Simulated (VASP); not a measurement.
# SnTe in VASP: a series of runs

The runs below take SnTe through relaxation of cell and atoms, with PBE.

Everything below comes from runs of VASP 6.6.1. Logs are shortened: lines on timing, memory, paths and dates and some standing lists are left out, and cuts for length are marked.

## (1) The crystal as given

The structure is cubic, space group Fm-3m (No. 225). The conventional cell has a = 6.302 Å, b = 6.302 Å, c = 6.302 Å, α = 90.00°, β = 90.00°, γ = 90.00°. Sn (site symmetry m-3m) is surrounded by 6 Te at 3.15 Å. Around Te (site symmetry m-3m) lie 6 Sn at 3.15 Å.

## (2) Relaxation of cell and atoms, PBE

INCAR

```
ALGO = Normal ; EDIFF = 1E-7
EDIFFG = -0.002 ; ENCUT = 200
GGA = PE ; IBRION = 2
ISIF = 3 ; ISMEAR = 0
LASPH = T ; LCHARG = F
LREAL = F ; LWAVE = F
NELM = 60 ; NSW = 80
PREC = Accurate ; SIGMA = 0.02
```

KPOINTS

```
k-points
0
Gamma
  8 8 8
```

POSCAR

```
SnTe
1.0
    0.0000000000      3.1508500000      3.1508500000
    3.1508500000      0.0000000000      3.1508500000
    3.1508500000      3.1508500000      0.0000000000
Sn Te
1 1
Direct
    0.0000000000      0.0000000000      0.0000000000
    0.5000000000      0.5000000000      0.5000000000
```

Potentials or basis: VASP PAW PBE potentials, recommended.

Command:

```
cat potpaw_PBE.64/Sn_d/POTCAR potpaw_PBE.64/Te/POTCAR > POTCAR
mpirun -np 1 vasp_std > vasp.out
```

OUTCAR:

```text
EDIFF = 1E-7
   EDIFFG = -0.002
   ENCUT = 200
   GGA = PE
   IBRION = 2
   ISIF = 3
   ISMEAR = 0
   LASPH = T
   LREAL = F
   NELM = 60
   NSW = 80
   PREC = Accurate

 ion  position               nearest neighbor table
   1  0.000  0.000  0.000-   2 3.15   2 3.15   2 3.15   2 3.15   2 3.15   2 3.15
   2  0.500  0.500  0.500-   1 3.15   1 3.15   1 3.15   1 3.15   1 3.15   1 3.15

  LATTYP: Found a face centered cubic cell.
 ALAT       =     6.3017000000

  Lattice vectors:

 A1 = (   0.0000000000,   3.1508500000,   3.1508500000)
 A2 = (   3.1508500000,   0.0000000000,   3.1508500000)
 A3 = (   3.1508500000,   3.1508500000,   0.0000000000)

Analysis of symmetry for initial positions (statically):
=====================================================================
 Subroutine PRICEL returns:
 Original cell was already a primitive cell.

 Routine SETGRP: Setting up the symmetry group for a
 face centered cubic supercell.

 Subroutine GETGRP returns: Found 48 space group operations
 (whereof 48 operations were pure point group operations)
 out of a pool of 48 trial point group operations.

The static configuration has the point symmetry O_h .

Analysis of symmetry for dynamics (positions and initial velocities):
=====================================================================
 Subroutine PRICEL returns:
 Original cell was already a primitive cell.

 Routine SETGRP: Setting up the symmetry group for a
 face centered cubic supercell.

 Subroutine GETGRP returns: Found 48 space group operations
 (whereof 48 operations were pure point group operations)
 out of a pool of 48 trial point group operations.

The dynamic configuration has the point symmetry O_h .

 Subroutine INISYM returns: Found 48 space group operations
 (whereof 48 operations are pure point group operations),
 and found     1 'primitive' translations

----------------------------------------------------------------------------------------

                                     Primitive cell

  volume of cell :      62.5624

  direct lattice vectors                    reciprocal lattice vectors
     0.000000000  3.150850000  3.150850000    -0.158687338  0.158687338  0.158687338
     3.150850000  0.000000000  3.150850000     0.158687338 -0.158687338  0.158687338
     3.150850000  3.150850000  0.000000000     0.158687338  0.158687338 -0.158687338

  length of vectors
     4.455974803  4.455974803  4.455974803     0.274854533  0.274854533  0.274854533

  position of ions in fractional coordinates (direct lattice)
     0.000000000  0.000000000  0.000000000
     0.500000000  0.500000000  0.500000000

  ion indices of the primitive-cell ions
   primitive index   ion index
                 1           1
                 2           2

----------------------------------------------------------------------------------------

 KPOINTS: k-points

Automatic generation of k-mesh.
 Grid dimensions read from file:
 generate k-points for:    8    8    8

 Generating k-lattice:

  Cartesian coordinates                     Fractional coordinates (reciprocal lattice)
    -0.019835917  0.019835917  0.019835917     0.125000000  0.000000000  0.000000000
     0.019835917 -0.019835917  0.019835917     0.000000000  0.125000000  0.000000000
     0.019835917  0.019835917 -0.019835917     0.000000000  0.000000000  0.125000000

  Length of vectors
     0.034356817  0.034356817  0.034356817

  Shift w.r.t. Gamma in fractional coordinates (k-lattice)
[... 58 lines left out ...]
   ISIF   =      3    stress and relaxation
   ISYM   =      2    0-nonsym 1-usesym 2-fastsym
   POTIM  = 0.5000    time-step for ionic-motion
   TEBEG  =    0.0;   TEEND  =   0.0 temperature during run
   PSTRESS=    0.0 pullay stress
   NELECT =      20.0000    total number of electrons
   NUPDOWN=      -1.0000    fix difference up-down
[... 1 line left out ...]
   EFERMI =   0.00;   METHOD = LEGACY
   ISMEAR =     0;   SIGMA  =   0.02  broadening in eV -4-tet -1-fermi 0-gaus
   EFERMI_NEDOS =   21; number of points for ismear=-14 and -15
   IALGO  =     38    algorithm
   IMIX   =      4    mixing-type and parameters
     AMIX     =   0.40;   BMIX     =  1.00
     AMIX_MAG =   1.60;   BMIX_MAG =  1.00
  volume/ion in A,a.u.               =      31.28       211.10
  Fermi-wavevector in a.u.,A,eV,Ry     =   1.119387  2.115336 17.048485  1.253028
  Thomas-Fermi vector in A             =   2.256026
   LORBIT       =      0    0 simple, 1 ext, 2 COOP (PROOUT), +10 PAW based schemes
   GGA     = PE    functional components
   LHFCALC =     F    Hartree Fock is set to
   AEXX    =    0.0000 exact exchange contribution
   IVDW    =     0    specifies the selected vdW correction
   LEPSILON=     F    determine dielectric tensor
   LRPA    =     F    only Hartree local field effects (RPA)
 conjugate gradient relaxation of ions
 non-spin polarized calculation
 Gauss-broadening in eV      SIGMA  =   0.02
  energy-cutoff  :      200.00
  volume of cell :       62.56
 maximum number of plane-waves:       415
 NGX is ok and might be reduce to    24
   NGX = 11   NGY = 11   NGZ = 11

--------------------------------------- Ionic step        1  -------------------------------------------

 number of electron      20.0000024 magnetization

 Free energy of the ion-electron system (eV)
  ---------------------------------------------------
  [two terms that belong to the potentials are left out]
  Ewald energy   TEWEN  =     -1424.46671322
  -Hartree energ DENC   =      -621.14015913
  -exchange      EXHF   =         0.00000000
  -V(xc)+E(xc)   XCENC  =        28.83474030
  PAW double counting   =      2259.09794044    -2257.59303856
  entropy T*S    EENTRO =        -0.00000203
[... 1 line left out ...]
  Solvation  Ediel_sol  =         0.00000000
  ext. energy  EPLUGINS =         0.00000000
  ---------------------------------------------------
  free energy    TOTEN  =        -7.43335675 eV

  energy without entropy =       -7.43335472  energy(sigma->0) =       -7.43335574

------------------------ aborting loop because EDIFF is reached ----------------------------------------

  FORCE on cell =-STRESS in cart. coord.  units (eV):
  Direction    XX          YY          ZZ          XY          YZ          ZX
  --------------------------------------------------------------------------------------
  [the row that belongs to the potentials is left out]
  Ewald    -474.82236  -474.82236  -474.82236     0.00000     0.00000    -0.00000
  Hartree   207.04679   207.04679   207.04679     0.00000     0.00000     0.00000
  E(xc)     -94.20698   -94.20698   -94.20698     0.00001     0.00001     0.00001
  Local    -144.01257  -144.01257  -144.01257     0.00016     0.00016     0.00016
  n-local   179.08386   180.75319   178.82543    -0.03125    -0.93149     0.58283
  augment   151.24510   151.24510   151.24510    -0.00007    -0.00007    -0.00007
  Kinetic   146.39026   149.69173   141.76266     4.42149    -2.99830     1.93763
  Fock        0.00000     0.00000     0.00000     0.00000     0.00000     0.00000
  -------------------------------------------------------------------------------------
  Total       -2.2924215     -2.2924215     -2.2924215      0.0000000      0.0000000      0.0000000
[... 25 lines left out ...]
--------------------------------------- Ionic step        2  -------------------------------------------

 number of electron      20.0000026 magnetization

 E-fermi :   9.3168     XC(G=0): -10.2833

 val. band max:        9.2880158992   @ k =  -0.2500   0.1250   0.0000
 cond. band min:       9.3384149242   @ k =   0.5000   0.0000   0.0000
[... 1 line left out ...]
 Fermi energy:         9.3167762070

[... 408 lines left out ...]
 [... further k-points ...]

------------------------ aborting loop because EDIFF is reached ----------------------------------------

  FORCE on cell =-STRESS in cart. coord.  units (eV):
  Direction    XX          YY          ZZ          XY          YZ          ZX
  --------------------------------------------------------------------------------------
  [the row that belongs to the potentials is left out]
  Ewald    -502.61509  -502.61509  -502.61509     0.00000     0.00000     0.00000
  Hartree   193.66108   193.66108   193.66108     0.00000     0.00000     0.00000
  E(xc)     -95.04114   -95.04114   -95.04114     0.00000     0.00000     0.00000
  Local    -109.18783  -109.18783  -109.18783     0.00015     0.00015     0.00015
  n-local   185.23184   186.99183   186.55890    -0.23984    -1.59592     0.99523
  augment   151.36396   151.36396   151.36396    -0.00009    -0.00009    -0.00009
  Kinetic   148.67612   151.92870   142.75836     6.01496    -3.76423     2.39739
  Fock        0.00000     0.00000     0.00000     0.00000     0.00000     0.00000
  -------------------------------------------------------------------------------------
[... 71 lines left out ...]
--------------------------------------- Ionic step        4  -------------------------------------------

 number of electron      19.9999964 magnetization

 Free energy of the ion-electron system (eV)
  ---------------------------------------------------
  [two terms that belong to the potentials are left out]
  Ewald energy   TEWEN  =     -1451.16980619
  -Hartree energ DENC   =      -608.17060045
  -exchange      EXHF   =         0.00000000
  -V(xc)+E(xc)   XCENC  =        29.11220869
  PAW double counting   =      2330.64188727    -2329.74610939
  entropy T*S    EENTRO =        -0.00000000
[... 1 line left out ...]
  Solvation  Ediel_sol  =         0.00000000
  ext. energy  EPLUGINS =         0.00000000
  ---------------------------------------------------
  free energy    TOTEN  =        -7.49598964 eV

  energy without entropy =       -7.49598964  energy(sigma->0) =       -7.49598964

 E-fermi :   7.7867     XC(G=0):  -9.7470

 val. band max:        7.6515680038   @ k =   0.5000   0.0000   0.0000
 cond. band min:       7.9136435038   @ k =   0.5000   0.0000   0.0000
[... 1 line left out ...]
 Fermi energy:         7.7866818175

[... 408 lines left out ...]
 [... further k-points ...]

------------------------ aborting loop because EDIFF is reached ----------------------------------------

  FORCE on cell =-STRESS in cart. coord.  units (eV):
  Direction    XX          YY          ZZ          XY          YZ          ZX
  --------------------------------------------------------------------------------------
  [the row that belongs to the potentials is left out]
  Ewald    -483.72340  -483.72340  -483.72340     0.00000    -0.00000     0.00000
  Hartree   202.72271   202.72271   202.72271     0.00000     0.00000     0.00000
  E(xc)     -94.46449   -94.46449   -94.46449     0.00001     0.00001     0.00001
  Local    -132.53425  -132.53425  -132.53425     0.00015     0.00015     0.00015
  n-local   181.29371   182.99612   181.43836    -0.09034    -1.14141     0.71161
  augment   151.29246   151.29246   151.29246    -0.00009    -0.00009    -0.00009
  Kinetic   146.87003   150.16986   141.86313     4.88859    -3.24772     2.08982
  Fock        0.00000     0.00000     0.00000     0.00000     0.00000     0.00000
  -------------------------------------------------------------------------------------
[... 20 lines left out ...]
  FREE ENERGIE OF THE ION-ELECTRON SYSTEM (eV)
  ---------------------------------------------------
  free  energy   TOTEN  =        -7.4959896445 eV

  energy  without entropy=       -7.4959896445  energy(sigma->0) =       -7.49598964

 reached required accuracy - stopping structural energy minimisation
```

Run time: 17 s. Hardware: 1 thread of Intel Xeon 6975P-C (Granite Rapids), shared host; peak memory 0.14 GiB.

Results:

- Free energy: -7.4960 eV
- Relaxed volume: 29.59 Å³/atom
- Relaxed cell: a = 4.374 Å, b = 4.374 Å, c = 4.374 Å, α = 60.00°, β = 60.00°, γ = 60.00°
- Space group after relaxing: Fm-3m (No. 225)
- Energy gained by relaxing: 31.3 meV/atom
- Ionic steps: 4
- Pressure after relaxing: 0.0 GPa

Step by step:
| step | energy change (eV) | largest force (eV/Å) | pressure (GPa) | volume (Å³) |
| --- | --- | --- | --- | --- |
| 1 | 0.0000 | 0.0000 | -5.87 | 62.56 |
| 2 | 0.1833 | 0.0000 | 12.76 | 52.75 |
| 3 | -0.0626 | 0.0000 | -0.17 | 59.27 |
| 4 | -0.0626 | 0.0000 | 0.01 | 59.17 |

Final structure:
```cif
data_structure
_symmetry_space_group_name_H-M 'P 1'
_symmetry_Int_Tables_number 1
_cell_length_a 4.3740
_cell_length_b 4.3740
_cell_length_c 4.3740
_cell_angle_alpha 60.000
_cell_angle_beta 60.000
_cell_angle_gamma 60.000
_cell_volume 59.17
loop_
_atom_site_label
_atom_site_type_symbol
_atom_site_fract_x
_atom_site_fract_y
_atom_site_fract_z
_atom_site_occupancy
Sn1 Sn 0.00000 0.00000 0.00000 1
Te1 Te 0.50000 0.50000 0.50000 1
```

 PBE usually gives volumes a little too large and moduli too small.

(Continued in part 2 of 2.)

Refining the calculation:

There is a fault in the input of the VASP run above. ENCUT = 200 eV lies below the default cutoff (ENMAX) of the Sn_d potential. An incomplete basis shows most in the stress, where it acts as a false pressure (Pulay stress), and so also in a relaxed cell. The usual choice for stresses is about 1.3 times the largest ENMAX.

The run was repeated with this line in the INCAR, and nothing else changed:

```
ENCUT = 320
```

|  | first run | second run |
| --- | --- | --- |
| relaxed volume per atom (Å³) | 29.59 | 32.77 |
| relaxed length of the first cell vector (Å) | 4.374 | 4.526 |

With the change the relaxed volume per atom grows by 3.18 Å³ (11 %). As far as this setting goes, the second run's values are the better ones. The other settings and the input cell are as before, and weren't tested.

Both runs used VASP 6.6.1, the later one in a build with local bug fixes that don't change this comparison. The second took 35 s on one core of an Intel Xeon 6975P-C, on a shared host.
